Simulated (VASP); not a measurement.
# ZrTaS3 in VASP: a series of runs, part 2 of 2

VASP 6.6.1. Earlier steps stand in the parts before.

**5. Relaxation of cell and atoms, PBE**

This run uses another cell than the first one, of 20.88 Å³/atom.

File INCAR:

```
SYSTEM = ZrTaS3
ALGO     = Normal         ! electronic algorithm
EDIFF    = 1E-6           ! SCF threshold, eV
EDIFFG   = -0.04          ! ionic threshold
ENCUT    = 600            ! plane-wave cutoff, eV
GGA      = PE             ! functional
IBRION   = 2              ! ionic algorithm
ISIF     = 3              ! what is computed and relaxed
ISMEAR   = 0              ! smearing method
LASPH    = .True.         ! aspherical terms in the spheres
LCHARG   = .False.        ! write CHGCAR
LREAL    = .False.        ! projectors in reciprocal space
LWAVE    = .False.        ! write WAVECAR
NELM     = 100            ! most SCF steps
NSW      = 90             ! ionic steps
PREC     = Accurate       ! precision mode
SIGMA    = 0.1            ! smearing width, eV
```

File KPOINTS:

```
k-points
0
Gamma
  4 4 4
  0 0 0
```

File POSCAR:

```
ZrTaS3
1.0
    4.7430803104      0.0000000000      0.0000000000
    0.0000000000      4.7430803104      0.0000000000
    0.0000000000      0.0000000000      4.6407374014
Zr Ta S
1 1 3
Direct
    0.0000000000      0.0000000000      0.5000000000
    0.5000000000      0.5000000000      0.0000000000
    0.5000000000      0.5000000000      0.5000000000
    0.0000000000      0.5000000000      0.0000000000
    0.5000000000      0.0000000000      0.0000000000
```

On the command line:

```bash
$ cat potpaw_PBE.64/Zr_sv/POTCAR potpaw_PBE.64/Ta_pv/POTCAR potpaw_PBE.64/S/POTCAR > POTCAR
$ mpirun -np 1 vasp_std > vasp.out
```

Wall time 6.5 min (1 thread of Intel Xeon 8259CL, shared host); peak memory 0.29 GiB.

The run converged. Its results:

* Free energy: -33.9243 eV
* Relaxed volume: 21.01 Å³/atom
* Relaxed cell: a = 4.723 Å, b = 4.723 Å, c = 4.709 Å, α = 90.00°, β = 90.00°, γ = 90.00°
* Space group after relaxing (to 0.1 Å): Pm-3m (No. 221)
* Energy gained by relaxing: 2.0 meV/atom
* Ionic steps: 5
* Pressure after relaxing: 0.0 GPa

Stress tensor (GPa, compression positive):
```
-0.09  0.00  0.00
 0.00 -0.09  0.00
 0.00  0.00  0.15
```

Step by step:
```tsv
step	energy change (eV)	largest force (eV/Å)	pressure (GPa)	volume (Å³)
1	0.0000	0.0000	0.95	104.40
2	-0.0044	0.0000	-1.22	106.28
3	-0.0064	0.0000	-0.44	105.49
4	-0.0064	0.0000	-0.55	105.60
5	-0.0101	0.0000	-0.01	105.03
```

Final structure:
```cif
data_structure
_symmetry_space_group_name_H-M 'P 1'
_symmetry_Int_Tables_number 1
_cell_length_a 4.7229
_cell_length_b 4.7229
_cell_length_c 4.7085
_cell_angle_alpha 90.000
_cell_angle_beta 90.000
_cell_angle_gamma 90.000
_cell_volume 105.03
loop_
_atom_site_label
_atom_site_type_symbol
_atom_site_fract_x
_atom_site_fract_y
_atom_site_fract_z
_atom_site_occupancy
Zr1 Zr 0.00000 0.00000 0.50000 1
Ta1 Ta 0.50000 0.50000 0.00000 1
S1 S 0.50000 0.50000 0.50000 1
S2 S 0.00000 0.50000 0.00000 1
S3 S 0.50000 0.00000 0.00000 1
```

Levels at points of the mesh, in eV from the Fermi level:
```
           k point  band 16  band 17  band 18  band 19  band 20  band 21  band 22  band 23  band 24
(0.00, 0.00, 0.00)    -2.90    -1.97    -1.97    -1.97    -1.88    -1.88    -1.88    -0.84    -0.83
(0.50, 0.00, 0.00)    -4.77    -4.06    -2.43    -2.43    -1.49    -0.17     0.16     1.01     1.32
(0.50, 0.50, 0.00)    -3.92    -3.92    -3.90    -1.73    -0.08     0.17     0.73     0.73     1.03
(0.00, 0.00, 0.50)    -4.77    -4.06    -2.44    -2.44    -1.48    -0.17     0.17     1.03     1.34
(0.50, 0.00, 0.50)    -3.92    -3.92    -3.92    -1.71    -0.07     0.17     0.74     0.74     1.02
(0.50, 0.50, 0.50)    -6.12    -1.38    -1.37    -1.37    -0.23     0.05     0.05     0.05     0.38
```

Caveat: the highest band isn't always empty, so the run may have too few bands; spin-orbit coupling is left out, which moves the levels of the heavy elements.

**6. Single point, PBE, collinear spin**

This run uses another cell than the first one, of 21.21 Å³/atom.

File INCAR:

```
PREC = Accurate
ENCUT = 520
EDIFF = 1E-7
ISMEAR = 0
SIGMA = 0.1
LREAL = False
LASPH = True
NELM = 150
ALGO = Normal
ISIF = 2
LWAVE = False
LCHARG = False
ISPIN = 2
MAGMOM = 1.38 0.19 0 0 0
LORBIT = 11
LMAXMIX = 4
GGA = PE
NBANDS = 32
```

File KPOINTS:

```
Automatic mesh
0
Gamma
  8 8 8
```

File POSCAR:

```
ZrTaS3
1.0
    4.7337170329      0.0000000000      0.0000000000
    0.0000000000      4.7337170329      0.0000000000
    0.0000000000      0.0000000000      4.7337170329
Zr Ta S
1 1 3
Direct
    0.0000000000      0.0000000000      0.0000000000
    0.5000000000      0.5000000000      0.5000000000
    0.5000000000      0.5000000000      0.0000000000
    0.0000000000      0.5000000000      0.5000000000
    0.5000000000      0.0000000000      0.5000000000
```

Potentials or basis: VASP PAW PBE potentials, release 64 (Zr_sv, Ta_pv, S).

On the command line:

```bash
$ cat potpaw_PBE.64/Zr_sv/POTCAR potpaw_PBE.64/Ta_pv/POTCAR potpaw_PBE.64/S/POTCAR > POTCAR
$ mpirun -np 1 vasp_std > vasp.out
```

It took 7.1 min on 1 thread of Intel Xeon 8259CL, shared host; peak memory 0.36 GiB.

Results (log left out):

- Free energy: -34.1872 eV
- Pressure: 0.0 GPa
- Net moment: 1.76 μB per cell
- Site moments: Zr +1.16; Ta +0.11; S -0.04 μB
- Valence electrons inside the program's atomic spheres: Zr 9.53; Ta 8.94; S 3.76

Levels at points of the mesh, in eV from the Fermi level:
Spin up:
```csv
k point,band 19,band 20,band 21,band 22,band 23,band 24,band 25,band 26
"(0.00, 0.00, 0.00)",-1.89,-1.87,-1.87,-1.87,-1.16,-1.16,-0.50,0.31
"(0.50, 0.00, 0.00)",-2.36,-1.44,-0.30,-0.24,0.72,1.22,1.22,1.46
"(0.50, 0.50, 0.00)",-1.69,-0.43,0.04,0.63,0.63,0.69,1.44,2.05
"(0.50, 0.50, 0.50)",-1.25,-0.41,-0.08,-0.08,-0.08,-0.03,-0.03,2.07
```
Spin down:
| k point | band 17 | band 18 | band 19 | band 20 | band 21 | band 22 |
| --- | --- | --- | --- | --- | --- | --- |
| (0.00, 0.00, 0.00) | -1.88 | -1.88 | -1.88 | -1.66 | -1.66 | -1.66 |
| (0.50, 0.00, 0.00) | -3.76 | -2.31 | -2.31 | -1.35 | 0.53 | 1.19 |
| (0.50, 0.50, 0.00) | -3.76 | -3.76 | -1.52 | 0.83 | 0.83 | 1.20 |
| (0.50, 0.50, 0.50) | -1.30 | -1.30 | -1.30 | 0.36 | 0.73 | 0.73 |

Caveat: spin-orbit coupling is left out, which moves the levels of the heavy elements.

**7. Summary**

| task | spin | cell | k mesh | cutoff (eV) | gap on the mesh (eV) | pressure (GPa) | moment (μB) |
| --- | --- | --- | --- | --- | --- | --- | --- |
| single point | off | a = 4.723, b = 4.723, c = 4.707 Å, 5 atoms | 4 × 4 × 4 | 520 | none | 0.0 | - |
| single point | off | a = 4.743, b = 4.743, c = 4.641 Å, 5 atoms | 6 × 6 × 2 | 520 | none | 0.2 | - |
| single point | collinear | a = 4.718 Å, 5 atoms | 4 × 4 × 4 | 520 | none | 0.0 | 0.00 |
| relaxation of cell and atoms | off | relaxed from a = 4.743, b = 4.743, c = 4.641 Å, 5 atoms | 4 × 4 × 4 | 600 | - | 0.0 | - |
| single point | collinear | a = 4.734 Å, 5 atoms | 8 × 8 × 8 | 520 | none | 0.0 | 1.76 |

Alike in all rows: level PBE; potentials or basis VASP PAW PBE potentials, release 64 (Zr_sv, Ta_pv, S); smearing gaussian 0.1 eV.

Caveats: some runs use coarse meshes; spin-orbit coupling is left out, which moves the levels of the heavy elements; an odd number of electrons without spin polarisation forces a metal (at least some runs); a magnetic or distorted state may lie lower (at least some runs); the highest band isn't always empty, so the run may have too few bands (at least some runs).

Absolute energies hang on the potentials; compare differences alone.

Refining the calculation:

The output of one of the VASP runs behind these results (ZrTaS3, PBE, 4×4×4 mesh) holds a warning:

```
Your highest band is occupied at some k-points! Unless you are
performing a calculation for an insulator or semiconductor, without
unoccupied bands, you have included TOO FEW BANDS!! Please increase
the parameter NBANDS in file INCAR to ensure that the highest band
is unoccupied at all k-points. It is always recommended to include
a few unoccupied bands to accelerate the convergence of
molecular-dynamics runs (even for insulators or semiconductors),
since the presence of unoccupied bands improves wavefunction
prediction and helps to suppress 'band-crossings'.
```

With 24 bands the highest one wasn't always empty. A run without an empty band can't tell whether further states should be occupied, and if they should, its results are off.

The run was repeated with this line in the INCAR, and nothing else changed:

```
NBANDS = 34
```

The warning no longer appears.

|  | first run | second run |
| --- | --- | --- |
| energy per atom, σ → 0 (eV) | -6.7804 | -6.7822 |
| relaxed volume per atom (Å³) | 21.01 | 21.01 |
| relaxed length of the first cell vector (Å) | 4.723 | 4.721 |
| relaxed length of the third cell vector (Å) | 4.709 | 4.713 |

Here the values hardly move, which could only be known by checking.

Both runs used VASP 6.6.1, the later one in a build with local bug fixes. The second took 168 s on one core of an Intel Xeon 6975P-C, on a shared host.
